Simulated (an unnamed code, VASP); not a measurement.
# Cross-check of CsPbCl3 between VASP and the unnamed code

One calculation is typed for both programs; each brings its own data sets and cutoff. How far apart do they land?

Main program and level: unnamed code; plane waves, with VASP 6.6.1 beside it; G0W0 gap at PBE.

### 1. Starting point

It takes space group Pm-3m (No. 221, cubic). The conventional cell has a = 5.605 Å, b = 5.605 Å, c = 5.605 Å, α = 90.00°, β = 90.00°, γ = 90.00°. Nearest to Cs lie 12 Cl at 3.96 Å. Nearest to Pb lie 6 Cl at 2.80 Å. Cl has 2 Pb at 2.80 Å and 4 Cs at 3.96 Å nearest. Farther neighbours and most contacts between anions are not listed.

Coordinates:

```xyz
5
Lattice="5.6050 0.0000 0.0000 0.0000 5.6050 0.0000 0.0000 0.0000 5.6050" Properties=species:S:1:pos:R:3 pbc="T T T"
Cs    0.0000    0.0000    0.0000
Pb    2.8025    2.8025    2.8025
Cl    2.8025    2.8025    0.0000
Cl    0.0000    2.8025    2.8025
Cl    2.8025    0.0000    2.8025
```

### 2. VASP: G0W0 gap, PBE

Quasiparticle shifts depend on high empty states and on the cores, so they are the hardest test of two PAW sets.

Lines of VASP's logs that name or quote its potential files are left out.

INCAR

```
SYSTEM = CsPbCl3
PREC = Accurate
ENCUT = 300
ISMEAR = 0
SIGMA = 0.01
LREAL = .FALSE.
GGA = PE
NBANDS = 888
ALGO = EVGW0
NELMGW = 1
ENCUTGW = 170
NOMEGA = 48
PRECFOCK = Fast
NBANDSGW = 32
LWAVE = .FALSE.
LCHARG = .FALSE.
```

POSCAR

```
CsPbCl3
1.0
    5.6050000000      0.0000000000      0.0000000000
    0.0000000000      5.6050000000      0.0000000000
    0.0000000000      0.0000000000      5.6050000000
Cs Pb Cl
1 1 3
Direct
    0.0000000000      0.0000000000      0.0000000000
    0.5000000000      0.5000000000      0.5000000000
    0.5000000000      0.5000000000      0.0000000000
    0.0000000000      0.5000000000      0.5000000000
    0.5000000000      0.0000000000      0.5000000000
```

KPOINTS

```
Automatic mesh
0
Gamma
4 4 4
0 0 0
```

PAW data sets: Cs_sv_GW, Pb_d_GW and Cl_GW (PBE family, release 64).

The run is started by

```sh
$ mpirun -np 8 vasp_std
```

Numbers of over 12 decimals in the logs are rounded to 6 here.

Output:

```text
[banner, memory and clock lines left out]
running    8 mpi-ranks, on    1 nodes
 distrk:  each k-point on    8 cores,    1 groups
 distr:  one band on    1 cores,    8 groups

 POSCAR found type information on POSCAR CsPbCl
 POSCAR found :  3 types and       5 ions
|                                                                             |
|           W    W    AA    RRRRR   N    N  II  N    N   GGGG   !!!           |
|           W    W   A  A   R    R  NN   N  II  NN   N  G    G  !!!           |
|           W    W  A    A  R    R  N N  N  II  N N  N  G       !!!           |
|           W WW W  AAAAAA  RRRRR   N  N N  II  N  N N  G  GGG   !            |
|           WW  WW  A    A  R   R   N   NN  II  N   NN  G    G                |
|           W    W  A    A  R    R  N    N  II  N    N   GGGG   !!!           |
|                                                                             |
|     For optimal performance we recommend to set                             |
|       NCORE = 2 up to number-of-cores-per-socket                            |
|     NCORE specifies how many cores store one orbital (NPAR=cpu/NCORE).      |
|     This setting can greatly improve the performance of VASP for DFT.       |
|     The default, NCORE=1 might be grossly inefficient on modern             |
|     multi-core architectures or massively parallel machines. Do your [...]  |
|     Unfortunately you need to use the default for GW and RPA                |
|     calculations (for HF NCORE is supported but not extensively tested      |
|     yet).                                                                   |
|                                                                             |

|                                                                             |
|           W    W    AA    RRRRR   N    N  II  N    N   GGGG   !!!           |
|           W    W   A  A   R    R  NN   N  II  NN   N  G    G  !!!           |
|           W    W  A    A  R    R  N N  N  II  N N  N  G       !!!           |
|           W WW W  AAAAAA  RRRRR   N  N N  II  N  N N  G  GGG   !            |
|           WW  WW  A    A  R   R   N   NN  II  N   NN  G    G                |
|           W    W  A    A  R    R  N    N  II  N    N   GGGG   !!!           |
|                                                                             |
|     The default for ENCUTGWSOFT is different in this version of VASP.       |
|     please manually set ENCUTGWSOFT =170 in the INCAR file.                 |
|                                                                             |

 LDA part: xc-table for (Slater+PW92), standard interpolation
 found WAVECAR, reading the header
 POSCAR, INCAR and KPOINTS ok, starting setup
 FFT: planning ... GRIDC
 FFT: planning ... GRID_SOFT
 FFT: planning ... GRID
 reading WAVECAR
 the WAVECAR file was read successfully
 initial charge from wavefunction

 The Fermi energy was updated, please check that it is located mid-gap
 values below the HOMO (VB) or above the LUMO (CB) will cause erroneous energies
 E-fermi :   2.3977

 calculate exact exchange contribution
 the WAVEDER file was read successfully
|                                                                             |
|           W    W    AA    RRRRR   N    N  II  N    N   GGGG   !!!           |
|           W    W   A  A   R    R  NN   N  II  NN   N  G    G  !!!           |
|           W    W  A    A  R    R  N N  N  II  N N  N  G       !!!           |
|           W WW W  AAAAAA  RRRRR   N  N N  II  N  N N  G  GGG   !            |
|           WW  WW  A    A  R   R   N   NN  II  N   NN  G    G                |
|           W    W  A    A  R    R  N    N  II  N    N   GGGG   !!!           |
|                                                                             |
|     Automatic setting of frequency mesh for GW failed. Frequency mesh       |
|     properly not suitable for determining QP energies. Consider             |
|     increasing number of kpoints.                                           |
|                                                                             |

energies w=
    0.000    0.000    2.011    0.000    4.014    0.000    6.001    0.000
    7.968    0.000    9.907    0.000   11.816    0.000   13.693    0.000
   15.535    0.000   17.345    0.000   19.122    0.000   20.871    0.000
   22.594    0.000   24.295    0.000   25.980    0.000   27.654    0.000
   29.321    0.000   30.990    0.000   32.665    0.000   34.354    0.000
   36.065    0.000   37.807    0.000   39.588    0.000   41.418    0.000
   43.309    0.000   45.275    0.000   47.328    0.000   49.487    0.000
   51.771    0.000   54.203    0.000   56.812    0.000   59.630    0.000
   62.699    0.000   66.069    0.000   69.803    0.000   73.981    0.000
   78.706    0.000   84.113    0.000   90.382    0.000   97.756    0.000
  106.580    0.000  117.345    0.000  130.791    0.000  148.068    0.000
  171.082    0.000  203.225    0.000  251.184    0.000  330.203    0.000
 responsefunction array rank=     912
 LDA part: xc-table for (Slater+PW92), standard interpolation

 allocating   6 responsefunctions rank=   912
 shmem allocating  48 responsefunctions rank=   912
 response function shared by NCSHMEM nodes    1
 Doing            6  frequencies on each core in blocks of           48
NQ=   1    0.0000    0.0000    0.0000,
|.........|.........|.........|.........|.........|.........|.........|.........
 performed       3114000 updates of chi_q(r,r)
 total number of BLAS operations      19960.77 Gflops
NQ=   2    0.2500    0.0000    0.0000,
|.........|.........|.........|.........|.........|.........|.........|.........
 performed       8047000 updates of chi_q(r,r)
 total number of BLAS operations      49696.94 Gflops
NQ=   3    0.5000    0.0000    0.0000,
|.........|.........|.........|.........|.........|.........|.........|.........
 performed      12014000 updates of chi_q(r,r)
 total number of BLAS operations      74499.47 Gflops
NQ=   4    0.2500    0.2500    0.0000,
|.........|.........|.........|.........|.........|.........|.........|.........
 performed      17743000 updates of chi_q(r,r)
 total number of BLAS operations     109670.78 Gflops
NQ=   5    0.5000    0.2500    0.0000,
|.........|.........|.........|.........|.........|.........|.........|.........
 performed      23472000 updates of chi_q(r,r)
 total number of BLAS operations     145487.43 Gflops
NQ=   6    0.5000    0.5000    0.0000,
|.........|.........|.........|.........|.........|.........|.........|.........
 performed      27382000 updates of chi_q(r,r)
 total number of BLAS operations     170156.41 Gflops
NQ=   7    0.2500    0.2500    0.2500,
|.........|.........|.........|.........|.........|.........|.........|.........
 performed      31974000 updates of chi_q(r,r)
 total number of BLAS operations     198997.24 Gflops
NQ=   8    0.5000    0.2500    0.2500,
|.........|.........|.........|.........|.........|.........|.........|.........
 performed      37362000 updates of chi_q(r,r)
 total number of BLAS operations     234223.57 Gflops
NQ=   9    0.5000    0.5000    0.2500,
|.........|.........|.........|.........|.........|.........|.........|.........
 performed      42181000 updates of chi_q(r,r)
 total number of BLAS operations     264083.44 Gflops
NQ=  10    0.5000    0.5000    0.5000,
|.........|.........|.........|.........|.........|.........|.........|.........
 performed      45295000 updates of chi_q(r,r)
 total number of BLAS operations     284809.70 Gflops
 resolving degeneracies of screened two electron integrals

 calculate QP shifts <psi_nk| G(iteration)W_0 |psi_nk>: iteration 1
 entering main loop
```

Hardware: 8 MPI ranks of Intel Xeon Platinum 8488C (Sapphire Rapids), shared host.

OUTCAR, selected parts (step 2):

```text
ion  position               nearest neighbor table
   1  0.000  0.000  0.000-
   2  0.500  0.500  0.500-
   3  0.500  0.500  0.000-
   4  0.000  0.500  0.500-
   5  0.500  0.000  0.500-

  LATTYP: Found a simple cubic cell.
 ALAT       =     5.6050000000

 Subroutine GETGRP returns: Found 48 space group operations
 (whereof 48 operations were pure point group operations)

The static configuration has the point symmetry O_h .

 Found     10 irreducible k-points:

   k-points           NKPTS =     10   k-points in BZ     NKDIM =     64   number of bands    NBANDS=    888

   dimension x,y,z NGX =    32 NGY =   32 NGZ =   32
   dimension x,y,z NGXF=    64 NGYF=   64 NGZF=   64

   ENCUT  =  300.0 eV  22.05 Ry    4.70 a.u.   7.92  7.92  7.92*2*pi/ulx,y,z

   NELECT =      46.0000    total number of electrons

  energy-cutoff  :      300.00
  volume of cell :      176.09
      direct lattice vectors                 reciprocal lattice vectors
     5.605000000  0.000000000  0.000000000     0.178412132  0.000000000  0.000000000
     0.000000000  5.605000000  0.000000000     0.000000000  0.178412132  0.000000000
     0.000000000  0.000000000  5.605000000     0.000000000  0.000000000  0.178412132

 k-points in reciprocal lattice and weights: Automatic mesh
   0.00000000  0.00000000  0.00000000       0.016
   0.25000000  0.00000000  0.00000000       0.094
   0.50000000  0.00000000  0.00000000       0.047
   0.25000000  0.25000000  0.00000000       0.188
   0.50000000  0.25000000  0.00000000       0.188
   0.50000000  0.50000000  0.00000000       0.047
   0.25000000  0.25000000  0.25000000       0.125
   0.50000000  0.25000000  0.25000000       0.188
   0.50000000  0.50000000  0.25000000       0.094
   0.50000000  0.50000000  0.50000000       0.016

 E-fermi :   2.3977

 QP shifts <psi_nk| G(iteration)W_0 |psi_nk>: iteration 1
 for sc-GW calculations column KS-energies equals QP-energies in previous step
 and V_xc(KS)=  KS-energies - (<T + V_ion + V_H > + <T+V_H+V_ion>^1  + <V_x>^1)
 k-point   1 :       0.0000    0.0000    0.0000
  band No.  KS-energies  QP-energies   sigma(KS)   V_xc(KS)     V^pw_x(r,r')   Z            occupation Imag(sigma)
    ...
     20      -1.2096      -3.2586     -16.2803     -13.7558     -18.3070       0.8117       2.0000       0.7267
     21      -1.1028      -3.0711     -16.4806     -14.0545     -18.4465       0.8113       2.0000       0.7094
     22      -1.1028      -3.0711     -16.4806     -14.0545     -18.4465       0.8113       2.0000       0.7094
     23      -1.1028      -3.0711     -16.4806     -14.0545     -18.4465       0.8113       2.0000       0.7094
     24       4.7770       5.4479      -5.6061      -6.3699      -2.7312       0.8784       0.0000      -0.4732
     25       5.7149       6.5855      -5.5961      -6.5854      -2.8108       0.8800       0.0000      -0.4738
     26       5.7149       6.5855      -5.5961      -6.5854      -2.8108       0.8800       0.0000      -0.4738
     27       6.6269       7.6279      -6.4309      -7.5764      -3.4562       0.8738       0.0000      -0.5029
    ...

 k-point   2 :       0.2500    0.0000    0.0000
  band No.  KS-energies  QP-energies   sigma(KS)   V_xc(KS)     V^pw_x(r,r')   Z            occupation Imag(sigma)
    ...
     20      -1.2582      -3.3242     -16.2007     -13.6578     -18.2246       0.8125       2.0000       0.7278
     21      -1.1573      -3.1493     -16.3880     -13.9338     -18.3675       0.8117       2.0000       0.7148
     22      -1.1573      -3.1493     -16.3880     -13.9338     -18.3675       0.8117       2.0000       0.7148
     23      -1.0053      -2.9238     -16.3392     -13.9834     -18.0384       0.8144       2.0000       0.6587
     24       5.2804       5.9944      -6.5471      -7.3658      -3.6257       0.8720       0.0000      -0.4913
     25       6.0606       6.8179      -7.5856      -8.4585      -4.5475       0.8676       0.0000      -0.5403
     26       6.1194       7.0588      -5.9352      -7.0051      -3.1141       0.8780       0.0000      -0.4852
     27       6.2634       7.0391      -8.1610      -9.0571      -5.0810       0.8656       0.0000      -0.5544
    ...

 k-point   3 :       0.5000    0.0000    0.0000
  band No.  KS-energies  QP-energies   sigma(KS)   V_xc(KS)     V^pw_x(r,r')   Z            occupation Imag(sigma)
    ...
     20      -1.3069      -3.3951     -16.1531     -13.5850     -18.1711       0.8131       2.0000       0.7279
     21      -1.2128      -3.2241     -16.2728     -13.7958     -18.2706       0.8120       2.0000       0.7219
     22      -1.2128      -3.2241     -16.2728     -13.7958     -18.2706       0.8120       2.0000       0.7219
     23      -0.2586      -2.0868     -16.5562     -14.3217     -17.6637       0.8182       2.0000       0.5252
     24       4.4538       4.9145     -10.1060     -10.6472      -7.1281       0.8512       0.0000      -0.4925
     25       6.1163       6.9838      -6.2589      -7.2503      -3.3292       0.8749       0.0000      -0.5023
     26       6.6243       7.6665      -6.3765      -7.5678      -3.5063       0.8748       0.0000      -0.5023
     27       6.7588       7.6724      -9.7995     -10.8717      -6.4408       0.8520       0.0000      -0.6477
    ...

 k-point   4 :       0.2500    0.2500    0.0000
  band No.  KS-energies  QP-energies   sigma(KS)   V_xc(KS)     V^pw_x(r,r')   Z            occupation Imag(sigma)
    ...
     20      -1.2274      -3.2533     -16.2727     -13.7793     -18.2641       0.8125       2.0000       0.7201
     21      -1.1942      -3.2098     -16.3128     -13.8304     -18.2968       0.8120       2.0000       0.7158
     22      -0.9989      -2.9804     -16.5175     -14.0736     -18.4826       0.8108       2.0000       0.7028
     23      -0.8275      -2.7008     -16.1487     -13.8582     -17.5480       0.8179       2.0000       0.6039
     24       5.5170       6.1809      -8.4339      -9.2051      -5.3826       0.8609       0.0000      -0.5281
     25       5.6817       6.2998     -10.2104     -10.9369      -7.0185       0.8507       0.0000      -0.5760
     26       6.0622       6.8468      -7.3783      -8.2826      -4.3375       0.8677       0.0000      -0.5316
     27       6.4711       7.4323      -6.5359      -7.6351      -3.6204       0.8744       0.0000      -0.5104
    ...

[... 4 further parts left out ...]
```

### Rerun on a finer frequency grid

Before these numbers are used, one warning in the log of VASP's run of step 2 needs an answer:

```text
 -----------------------------------------------------------------------------
|                                                                             |
|           W    W    AA    RRRRR   N    N  II  N    N   GGGG   !!!           |
|           W    W   A  A   R    R  NN   N  II  NN   N  G    G  !!!           |
|           W    W  A    A  R    R  N N  N  II  N N  N  G       !!!           |
|           W WW W  AAAAAA  RRRRR   N  N N  II  N  N N  G  GGG   !            |
|           WW  WW  A    A  R   R   N   NN  II  N   NN  G    G                |
|           W    W  A    A  R    R  N    N  II  N    N   GGGG   !!!           |
|                                                                             |
|     Automatic setting of frequency mesh for GW failed. Frequency mesh       |
|     properly not suitable for determining QP energies. Consider             |
|     increasing number of kpoints.                                           |
|                                                                             |
 -----------------------------------------------------------------------------
```

The input set NOMEGA = 48 and nothing else about the grid, which reaches 330 eV with a spacing of 1.91 eV near 10 eV. Its first step, 2.01 eV, is too large beside a starting gap of 1.93 eV. The warning suggests more k points, but the grid itself can be refined on the same mesh. A coarse grid also brings a wide broadening, because the default CSHIFT goes as OMEGAMAX/NOMEGA, and that shifts the quasiparticle levels.

The rerun takes more frequencies, sets the end of the grid's dense part (OMEGAMAX), and fixes CSHIFT so that grid and broadening can be tested one at a time. After a fresh ground state and empty bands, the GW step runs with these changes:

```diff
-NOMEGA = 48
+NOMEGA = 384
+MAXMEM = 1400
+OMEGAMAX = 30
+CSHIFT = 0.2
```

MAXMEM only caps each rank's memory. One finer run alone wouldn't show convergence, so it is part of a series:

| run | NOMEGA | OMEGAMAX (eV) | CSHIFT (eV) | spacing near 10 eV (eV) | grid warning | gap (eV) |
| --- | --- | --- | --- | --- | --- | --- |
| first run | 48 | default | default | 1.91 | yes | 3.916 |
| the same again | 48 | default | default | 1.91 | yes | 3.916 |
| test | 192 | 30 | 0.4 | 0.30 | no | 3.249 |
| test | 192 | 30 | 0.2 | 0.30 | no | 3.231 |
| rerun | 384 | 30 | 0.2 | 0.15 | no | 3.231 |

Doubling the grid from 192 to 384 points moves the gap by under 1 meV, and the warning is gone. Halving the broadening from 0.4 to 0.2 eV moves it by 18 meV. That leaves about 0.02 eV of doubt from the frequency integration. The first run was on 8 MPI ranks of Intel Xeon Platinum 8488C (Sapphire Rapids), shared host. The new runs used another build of VASP 6.6.1, on 24 MPI ranks of AMD EPYC (Zen 5) in a virtual machine, shared host.

The quasiparticle gap on this mesh is 3.23 eV, not 3.92 eV: the first grid put it 0.68 eV (21 %) too high. Any other number that rests on VASP's first quasiparticle levels is still that of the coarse grid. The reruns keep the bands, response cutoff and k mesh of the first, so they say nothing about convergence in those.

[end of part 1 of 2]

[Lines on the potential files, build, host, timing and source positions are cut from VASP's logs without a mark.]

[Logs are printed without paths, hosts, clocks, repeated set-up lines and the standing remarks that a program may print on its own settings, such as how far it seeks lower states.]

[Hosts, paths, dates, database ids (printed as entryN), source tags and the programs' standing remarks are cut or masked in the printed files.]
